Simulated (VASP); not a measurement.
# Quasiparticle energies of BN in VASP, part 5 of 8

Aim: the quasiparticle gap of BN, and what it costs to get it. The cell has space group Fmm2, a computed entry that need not be the common form of this compound. The start is a computed cell from the Materials Project.

VASP 6.6.1, plane waves and PAW; the level of theory is named at each step.

So far, quasiparticle gap on the mesh (eV): step 4 (evGW0) 5.71. Also gap on the k-mesh (eV): step 3 (empty bands, functional LDA) 3.65.

## (5) evGW (continued)

Level of this step: evGW on LDA; plane waves and PAW (N_GW, B_GW) (VASP).

Parts of OUTCAR (step 5):

```text
   NELECT =       8.0000    total number of electrons

 E-fermi :   3.7197

 QP shifts <psi_nk| G(iteration)W_0 |psi_nk>: iteration 2
 k-point   1 :       0.0000    0.0000    0.0000
  band No. old QP-enery  QP-energies   sigma(KS)   T+V_ion+V_H  V^pw_x(r,r')   Z            occupation Imag(sigma)
      1     -17.7539     -18.6503     -19.0247       0.0719     -26.4943       0.7477       2.0000       1.0325
      2      -3.6956      -4.2172     -16.1112      11.7466     -19.2560       0.7797       2.0000       0.1506
      3      -0.6261      -0.9991     -19.8538      18.7746     -22.5977       0.8233       2.0000       0.0961
      4      -0.6261      -0.9986     -19.8763      18.7977     -22.6203       0.8233       2.0000       0.0961
      5       7.0719       7.3285      -7.5953      14.9638      -3.9942       0.8652       0.0000      -0.0731
      6      15.1415      15.5972     -12.1815      27.8707      -7.2367       0.8319       0.0000      -0.1010
      7      15.2104      15.6709     -12.2381      28.0032      -7.2740       0.8302       0.0000      -0.1026
      8      16.2530      16.8729     -13.1007      30.1842      -6.2764       0.7464       0.0000      -0.4346
    ...

 k-point   2 :       0.1667    0.0000   -0.0000
  band No. old QP-enery  QP-energies   sigma(KS)   T+V_ion+V_H  V^pw_x(r,r')   Z            occupation Imag(sigma)
      1     -17.2268     -18.0793     -19.1188       0.7689     -26.4659       0.7590       2.0000       1.0112
      2      -3.1581      -3.6461     -16.0637      12.2858     -19.0207       0.7873       2.0000       0.1380
      3      -2.7350      -3.1870     -19.3080      16.0141     -22.4261       0.8089       2.0000       0.1148
      4      -1.5715      -1.9716     -19.5658      17.5044     -22.4668       0.8167       2.0000       0.1025
      5       8.2872       8.5675      -7.8719      16.4860      -4.1666       0.8576       0.0000      -0.0771
      6      14.3709      14.9583     -12.3473      27.4827      -6.4045       0.7684       0.0000      -0.2426
      7      14.7182      15.1682     -11.8574      27.1220      -6.8521       0.8235       0.0000      -0.1215
      8      17.4121      17.9435     -12.5583      30.6228      -7.1690       0.8146       0.0000      -0.1345
    ...

 QP shifts <psi_nk| G(iteration)W_0 |psi_nk>: iteration 3
 k-point   1 :       0.0000    0.0000    0.0000
  band No. old QP-enery  QP-energies   sigma(KS)   T+V_ion+V_H  V^pw_x(r,r')   Z            occupation Imag(sigma)
      1     -18.6503     -18.9600     -19.1319       0.0719     -26.4943       0.7559       2.0000       0.9566
      2      -4.2172      -4.3863     -16.1775      11.7466     -19.2560       0.7915       2.0000       0.1372
      3      -0.9989      -1.1187     -19.9176      18.7746     -22.5977       0.8313       2.0000       0.0917
      4      -0.9989      -1.1182     -19.9402      18.7977     -22.6203       0.8313       2.0000       0.0917
      5       7.3285       7.4095      -7.5424      14.9638      -3.9942       0.8718       0.0000      -0.0687
      6      15.5972      15.7184     -12.1292      27.8707      -7.2367       0.8397       0.0000      -0.0944
      7      15.6709      15.7927     -12.1871      28.0032      -7.2740       0.8387       0.0000      -0.0960
      8      16.8729      17.0992     -13.0123      30.1842      -6.2764       0.7569       0.0000      -0.3812
    ...

 QP shifts <psi_nk| G(iteration)W_0 |psi_nk>: iteration 4
 k-point   1 :       0.0000    0.0000    0.0000
  band No. old QP-enery  QP-energies   sigma(KS)   T+V_ion+V_H  V^pw_x(r,r')   Z            occupation Imag(sigma)
      1     -18.9600     -19.0617     -19.1653       0.0719     -26.4943       0.7622       2.0000       0.9382
      2      -4.3863      -4.4369     -16.1966      11.7466     -19.2560       0.7945       2.0000       0.1337
      3      -1.1185      -1.1542     -19.9359      18.7746     -22.5977       0.8333       2.0000       0.0909
      4      -1.1185      -1.1537     -19.9585      18.7977     -22.6203       0.8333       2.0000       0.0909
      5       7.4095       7.4340      -7.5262      14.9638      -3.9942       0.8739       0.0000      -0.0673
      6      15.7184      15.7545     -12.1095      27.8707      -7.2367       0.8425       0.0000      -0.0921
      7      15.7927      15.8286     -12.1679      28.0032      -7.2740       0.8416       0.0000      -0.0936
      8      17.0992      17.1678     -12.9945      30.1842      -6.2764       0.7590       0.0000      -0.3720
    ...

[... 16 parts as in an earlier step ...]

[... 22 further parts left out ...]
```

This step gave:

```
quasiparticle gap on the mesh                 : 6.210 eV
smallest direct quasiparticle gap on the mesh : 7.211 eV
```

QP gap by iteration, by row:

| iteration | gap (eV) | direct gap (eV) |
| --- | --- | --- |
| 1 | 5.408 | 6.333 |
| 2 | 5.979 | 6.96 |
| 3 | 6.157 | 7.153 |
| 4 | 6.21 | 7.211 |

GW takes the gap from 3.649 to 6.210 eV. That is +496 meV against evGW0 on LDA. The last pass still moved it by +53 meV. The mesh misses a band edge: at the starting level the path gave a gap 0.08 eV smaller. The value holds for 104 bands, ENCUTGW = 180 eV and this mesh, and isn't shown to be converged in them.

## (6) QPGW0

This step: QPGW0 on LDA; plane waves and PAW (N_GW, B_GW) (VASP 6.6.1).

Here the orbitals are updated too, by diagonalising a Hermitian self-energy in the bands up to NBANDSGW.

File INCAR:

```
SYSTEM = BN
PREC = Accurate
ENCUT = 450
ISMEAR = 0
SIGMA = 0.01
LREAL = .FALSE.
GGA = CA
NBANDS = 104
ALGO = QPGW0
NELMGW = 4
ENCUTGW = 180
NOMEGA = 48
PRECFOCK = Fast
NBANDSGW = 20
LWAVE = .FALSE.
LCHARG = .FALSE.
```

File POSCAR:

```
BN
1.0
    0.0000000000      3.4953158300      2.1660912400
    1.2516321000      0.0000000000      2.1660912400
    1.2516321000      3.4953158300      0.0000000000
N B
1 1
Direct
    0.6666513400      0.6666513400      0.3333486600
    0.0000486500      0.0000486500      0.9999513500
```

File KPOINTS:

```
Automatic mesh
0
Gamma
6 6 6
0 0 0
```

PAW data sets: N_GW and B_GW (LDA family, release 64).

On the command line:

```bash
> mpirun -np 4 vasp_std
```

The log of the run:

```text
[banner, memory and clock lines left out]
running    4 mpi-ranks, on    1 nodes
 distrk:  each k-point on    4 cores,    1 groups
 distr:  one band on    1 cores,    4 groups

 POSCAR found type information on POSCAR N B
 POSCAR found :  2 types and       2 ions
 [... a notice as in an earlier step ...]

 LDA part: xc-table for (Slater(with rela. corr.)+CA(PZ))
 , standard interpolation
 found WAVECAR, reading the header
 POSCAR, INCAR and KPOINTS ok, starting setup
 FFT: planning ... GRIDC
 FFT: planning ... GRID_SOFT
 FFT: planning ... GRID
 reading WAVECAR
 the WAVECAR file was read successfully
 initial charge from wavefunction
 available memory per node:     87.84 GB, setting MAXMEM to     89952

 The Fermi energy was updated, please check that it is located mid-gap
 values below the HOMO (VB) or above the LUMO (CB) will cause erroneous energies
 E-fermi :   3.7197

 calculate exact exchange contribution
 the WAVEDER file was read successfully
energies w=
    0.000    0.000    0.935    0.000    1.867    0.000    2.791    0.000
    3.704    0.000    4.605    0.000    5.491    0.000    6.361    0.000
    7.214    0.000    8.052    0.000    8.875    0.000    9.685    0.000
   10.483    0.000   11.272    0.000   12.053    0.000   12.830    0.000
   13.606    0.000   14.383    0.000   15.165    0.000   15.956    0.000
   16.760    0.000   17.581    0.000   18.423    0.000   19.293    0.000
   20.196    0.000   21.139    0.000   22.130    0.000   23.179    0.000
   24.297    0.000   25.496    0.000   26.794    0.000   28.208    0.000
   29.765    0.000   31.493    0.000   33.434    0.000   35.637    0.000
   38.168    0.000   41.118    0.000   44.610    0.000   48.820    0.000
   54.004    0.000   60.551    0.000   69.086    0.000   80.671    0.000
   97.274    0.000  122.994    0.000  168.027    0.000  266.704    0.000
 responsefunction array rank=     112
 LDA part: xc-table for (Slater(with rela. corr.)+CA(PZ))
 , standard interpolation

 min. memory requirement per mpi rank    376.6 MB, per node   1506.4 MB

 allocating  12 responsefunctions rank=   112
 shmem allocating  48 responsefunctions rank=   112
 response function shared by NCSHMEM nodes    1
 Doing           12  frequencies on each core in blocks of           48
NQ=   1    0.0000    0.0000    0.0000,
|.........|.........|.........|.........|.........|.........|.........|.........
 performed        364000 updates of chi_q(r,r)
[... 3 lines left out ...]
 performed       1435000 updates of chi_q(r,r)
 total number of BLAS operations        125.54 Gflops
NQ=   3    0.3333    0.0000    0.0000,
|.........|.........|.........|.........|.........|.........|.........|.........
 performed       2506000 updates of chi_q(r,r)
 total number of BLAS operations        216.47 Gflops
NQ=   4    0.5000    0.0000    0.0000,
|.........|.........|.........|.........|.........|.........|.........|.........
 performed       3211000 updates of chi_q(r,r)
 total number of BLAS operations        277.50 Gflops
NQ=   5    0.1667    0.1667    0.0000,
|.........|.........|.........|.........|.........|.........|.........|.........
 performed       3695000 updates of chi_q(r,r)
 total number of BLAS operations        318.64 Gflops
NQ=   6    0.3333    0.1667    0.0000,
|.........|.........|.........|.........|.........|.........|.........|.........
 performed       4766000 updates of chi_q(r,r)
 total number of BLAS operations        411.34 Gflops
NQ=   7    0.5000    0.1667    0.0000,
|.........|.........|.........|.........|.........|.........|.........|.........
 performed       5837000 updates of chi_q(r,r)
 total number of BLAS operations        500.52 Gflops
NQ=   8   -0.3333    0.1667    0.0000,
|.........|.........|.........|.........|.........|.........|.........|.........
 performed       6908000 updates of chi_q(r,r)
 total number of BLAS operations        591.44 Gflops
NQ=   9   -0.1667    0.1667    0.0000,
|.........|.........|.........|.........|.........|.........|.........|.........
 performed       7663000 updates of chi_q(r,r)
 total number of BLAS operations        653.07 Gflops
NQ=  10    0.3333    0.3333    0.0000,
|.........|.........|.........|.........|.........|.........|.........|.........
 performed       8147000 updates of chi_q(r,r)
 total number of BLAS operations        695.83 Gflops
NQ=  11    0.5000    0.3333    0.0000,
|.........|.........|.........|.........|.........|.........|.........|.........
 performed       9218000 updates of chi_q(r,r)
 total number of BLAS operations        785.01 Gflops
NQ=  12   -0.3333    0.3333    0.0000,
|.........|.........|.........|.........|.........|.........|.........|.........
 performed       9973000 updates of chi_q(r,r)
 total number of BLAS operations        851.61 Gflops
NQ=  13    0.5000    0.5000    0.0000,
|.........|.........|.........|.........|.........|.........|.........|.........
 performed      10337000 updates of chi_q(r,r)
 total number of BLAS operations        883.12 Gflops
NQ=  14    0.1667    0.0000    0.1667,
|.........|.........|.........|.........|.........|.........|.........|.........
 performed      10875000 updates of chi_q(r,r)
 total number of BLAS operations        928.86 Gflops
NQ=  15    0.3333   -0.0000    0.1667,
|.........|.........|.........|.........|.........|.........|.........|.........
 performed      11946000 updates of chi_q(r,r)
 total number of BLAS operations       1025.16 Gflops
NQ=  16    0.5000    0.0000    0.1667,
|.........|.........|.........|.........|.........|.........|.........|.........
 performed      13017000 updates of chi_q(r,r)
 total number of BLAS operations       1119.66 Gflops
NQ=  17   -0.3333    0.0000    0.1667,
|.........|.........|.........|.........|.........|.........|.........|.........
 performed      14088000 updates of chi_q(r,r)
 total number of BLAS operations       1217.78 Gflops
NQ=  18   -0.1667    0.0000    0.1667,
|.........|.........|.........|.........|.........|.........|.........|.........
 performed      14784000 updates of chi_q(r,r)
 total number of BLAS operations       1280.43 Gflops
NQ=  19    0.0000    0.1667    0.1667,
|.........|.........|.........|.........|.........|.........|.........|.........
 performed      15306000 updates of chi_q(r,r)
 total number of BLAS operations       1324.76 Gflops
NQ=  20    0.3333    0.1667    0.1667,
|.........|.........|.........|.........|.........|.........|.........|.........
 performed      16052000 updates of chi_q(r,r)
 total number of BLAS operations       1388.15 Gflops
[...]
|.........|.........|.........|.........|.........|.........|.........|.........
 performed      15306000 updates of chi_q(r,r)
 total number of BLAS operations       1324.76 Gflops
[... 29 lines left out ...]
|.........|.........|.........|.........|.........|.........|.........|.........
 performed      22533000 updates of chi_q(r,r)
 total number of BLAS operations       1948.52 Gflops
NQ=  28   -0.3333    0.5000    0.1667,
|.........|.........|.........|.........|.........|.........|.........|.........
 performed      23071000 updates of chi_q(r,r)
 total number of BLAS operations       1995.15 Gflops
NQ=  29    0.3333   -0.3333    0.1667,
|.........|.........|.........|.........|.........|.........|.........|.........
 performed      24142000 updates of chi_q(r,r)
 total number of BLAS operations       2091.45 Gflops
NQ=  30    0.5000   -0.3333    0.1667,
|.........|.........|.........|.........|.........|.........|.........|.........
 performed      24664000 updates of chi_q(r,r)
 total number of BLAS operations       2131.57 Gflops
NQ=  31    0.3333   -0.1667    0.1667,
|.........|.........|.........|.........|.........|.........|.........|.........
 performed      25419000 updates of chi_q(r,r)
 total number of BLAS operations       2196.92 Gflops
NQ=  32    0.3333    0.0000    0.3333,
|.........|.........|.........|.........|.........|.........|.........|.........
 performed      25957000 updates of chi_q(r,r)
 total number of BLAS operations       2243.55 Gflops
NQ=  33    0.5000   -0.0000    0.3333,
|.........|.........|.........|.........|.........|.........|.........|.........
 performed      27028000 updates of chi_q(r,r)
 total number of BLAS operations       2334.48 Gflops
NQ=  34   -0.3333    0.0000    0.3333,
|.........|.........|.........|.........|.........|.........|.........|.........
 performed      27724000 updates of chi_q(r,r)
 total number of BLAS operations       2393.63 Gflops
NQ=  35    0.5000    0.1667    0.3333,
|.........|.........|.........|.........|.........|.........|.........|.........
 performed      28470000 updates of chi_q(r,r)
 total number of BLAS operations       2459.50 Gflops
NQ=  36   -0.3333    0.1667    0.3333,
|.........|.........|.........|.........|.........|.........|.........|.........
 performed      29541000 updates of chi_q(r,r)
 total number of BLAS operations       2550.43 Gflops
NQ=  37   -0.1667    0.1667    0.3333,
|.........|.........|.........|.........|.........|.........|.........|.........
 performed      30237000 updates of chi_q(r,r)
 total number of BLAS operations       2613.08 Gflops
NQ=  38    0.0000    0.3333    0.3333,
|.........|.........|.........|.........|.........|.........|.........|.........
 performed      30759000 updates of chi_q(r,r)
 total number of BLAS operations       2657.40 Gflops
NQ=  39   -0.3333    0.3333    0.3333,
|.........|.........|.........|.........|.........|.........|.........|.........
 performed      31505000 updates of chi_q(r,r)
 total number of BLAS operations       2723.28 Gflops
NQ=  40   -0.1667    0.3333    0.3333,
|.........|.........|.........|.........|.........|.........|.........|.........
 performed      32576000 updates of chi_q(r,r)
 total number of BLAS operations       2821.41 Gflops
NQ=  41   -0.1667    0.5000    0.3333,
|.........|.........|.........|.........|.........|.........|.........|.........
 performed      33114000 updates of chi_q(r,r)
 total number of BLAS operations       2873.57 Gflops
NQ=  42    0.5000   -0.1667    0.3333,
|.........|.........|.........|.........|.........|.........|.........|.........
 performed      33636000 updates of chi_q(r,r)
 total number of BLAS operations       2918.76 Gflops
NQ=  43    0.5000    0.0000    0.5000,
|.........|.........|.........|.........|.........|.........|.........|.........
 performed      34000000 updates of chi_q(r,r)
 total number of BLAS operations       2950.27 Gflops
NQ=  44   -0.3333    0.1667    0.5000,
|.........|.........|.........|.........|.........|.........|.........|.........
 performed      34484000 updates of chi_q(r,r)
 total number of BLAS operations       2993.85 Gflops
NQ=  45   -0.1667    0.3333    0.5000,
|.........|.........|.........|.........|.........|.........|.........|.........
 performed      34968000 updates of chi_q(r,r)
 total number of BLAS operations       3035.80 Gflops
NQ=  46    0.0000    0.5000    0.5000,
|.........|.........|.........|.........|.........|.........|.........|.........
 performed      35332000 updates of chi_q(r,r)
 total number of BLAS operations       3068.53 Gflops
 resolving degeneracies of screened two electron integrals

 QP shifts <psi_nk| G(iteration)W_0 |psi_nk>: iteration 4
 NQ=           1  operations           8
 NQ=           2  operations           1
 NQ=           3  operations           1
 NQ=           4  operations           2
 NQ=           5  operations           4
 NQ=           6  operations           1
 NQ=           7  operations           1
 NQ=           8  operations           1
 NQ=           9  operations           2
 NQ=          10  operations           4
 NQ=          11  operations           1
 NQ=          12  operations           2
 NQ=          13  operations           8
 NQ=          14  operations           4
 NQ=          15  operations           1
 NQ=          16  operations           1
 NQ=          17  operations           1
 NQ=          18  operations           2
 NQ=          19  operations           4
 NQ=          20  operations           2
 NQ=          21  operations           1
 NQ=          22  operations           1
 NQ=          23  operations           1
 NQ=          24  operations           2
 NQ=          25  operations           1
 NQ=          26  operations           2
 NQ=          27  operations           2
 NQ=          28  operations           4
 NQ=          29  operations           1
 NQ=          30  operations           4
 NQ=          31  operations           2
 NQ=          32  operations           4
 NQ=          33  operations           1
 NQ=          34  operations           2
 NQ=          35  operations           2
 NQ=          36  operations           1
 NQ=          37  operations           2
 NQ=          38  operations           4
 NQ=          39  operations           2
 NQ=          40  operations           1
 NQ=          41  operations           4
 NQ=          42  operations           4
 NQ=          43  operations           8
 NQ=          44  operations           4
 NQ=          45  operations           4
 NQ=          46  operations           8
 entering main loop
```

The job ended after 34 min (4 MPI ranks of Intel Xeon 6975P-C (Granite Rapids), shared host; peak memory 1.5 GiB).

## Correction: the frequency grid was too coarse

The main run discussed here is from an earlier part, so its input isn't shown above.

VASP gave no warning about it, but the frequency grid of the run of evGW0 on LDA for BN with 104 bands and a gap of 5.713 eV is coarse. The input set NOMEGA = 48 and nothing else about the grid, which reaches 267 eV with a spacing of 0.80 eV near 10 eV. Unless CSHIFT is set, fewer frequencies also mean a wider broadening of the response, and a wide broadening shifts the quasiparticle levels.

The rerun takes more frequencies, sets the end of the grid's dense part (OMEGAMAX), and fixes CSHIFT so that grid and broadening can be tested one at a time. After a fresh ground state and empty bands, the GW step runs with these changes:

```diff
-NOMEGA = 48
+NOMEGA = 384
+MAXMEM = 1400
+OMEGAMAX = 30
+CSHIFT = 0.2
```

MAXMEM only caps each rank's memory. One finer run alone wouldn't show convergence, so it is part of a series:

| run | NOMEGA | OMEGAMAX (eV) | CSHIFT (eV) | spacing near 10 eV (eV) | gap (eV) | wall time |
| --- | --- | --- | --- | --- | --- | --- |
| first run | 48 | default | default | 0.80 | 5.713 | 8.4 min |
| the same again | 48 | default | default | 0.80 | 5.712 | 8.5 min |
| test | 192 | 30 | 0.4 | 0.30 | 5.700 | 10 min |
| test | 192 | 30 | 0.2 | 0.30 | 5.682 | 10 min |
| rerun | 384 | 30 | 0.2 | 0.15 | 5.683 | 11 min |

Doubling the grid from 192 to 384 points moves the gap by 1 meV. Halving the broadening from 0.4 to 0.2 eV moves it by 18 meV. So the frequency integration is now good to about 0.02 eV. The first run was on 4 MPI ranks of Intel Xeon 6975P-C (Granite Rapids), shared host. The new runs used another build of VASP 6.6.1, on 8 MPI ranks of AMD EPYC (Zen 3) in a virtual machine, shared host.

Each of these GW runs was repeated in this way:

| run | first gap (eV) | rerun (eV) | change (eV) | direct gap (eV) | NOMEGA | last doubling (eV) | wall time, on various hosts |
| --- | --- | --- | --- | --- | --- | --- | --- |
| evGW0 on LDA | 5.713 | 5.683 | -0.030 | 6.671 → 6.642 | 48 → 384 | +0.001 | 8.4 min (4 ranks) → 11 min (8 ranks) |
| evGW on LDA | 6.210 | 6.194 | -0.016 | 7.211 → 7.197 | 48 → 384 | -0.001 | 9.9 min (4 ranks) → 9 min (8 ranks) |
| QPGW0 on LDA (step 6) | 5.939 | 5.898 | -0.041 | 6.916 → 6.862 | 48 → 384 | +0.004 | 34 min (4 ranks) → 29 min (4 ranks) |

The gaps move by -0.041 to -0.016 eV. The reruns' values replace the first ones, but for the doubts below. Any other number above that rests on the quasiparticle levels is still that of the coarse grid. The reruns keep the bands, response cutoff and k mesh of the first, so they say nothing about convergence in those.

- EvGW on LDA. The last of its 4 passes still moves the gap by 0.05 eV, so it hasn't reached self-consistency.
- QPGW0 on LDA (step 6). Iterated levels are sensitive to grid and broadening: over the finer runs of its series the gap ranges from 5.89 to 5.92 eV and the direct gap from 6.84 to 6.87 eV, so the rerun's is at least that uncertain. The last of its 4 passes still moves the gap by 0.06 eV, so it hasn't reached self-consistency.

(Continued in part 6 of 8.)

[Lines on the potential files, build, host, timing and source positions are cut from VASP's logs without a mark.]

[Logs are printed without paths, hosts, clocks, repeated set-up lines and the standing remarks that a program may print on its own settings, such as how far it seeks lower states.]

[Hosts, paths, dates, database ids (printed as entryN), source tags and the programs' standing remarks are cut or masked in the printed files.]

[Pressures printed for these runs are not shown converged in the cutoff: they can be off by several GPa and have the wrong sign.]

[In band tables of VASP the shares of atoms and orbitals are scaled to a sum of 1 inside the atoms' spheres.]
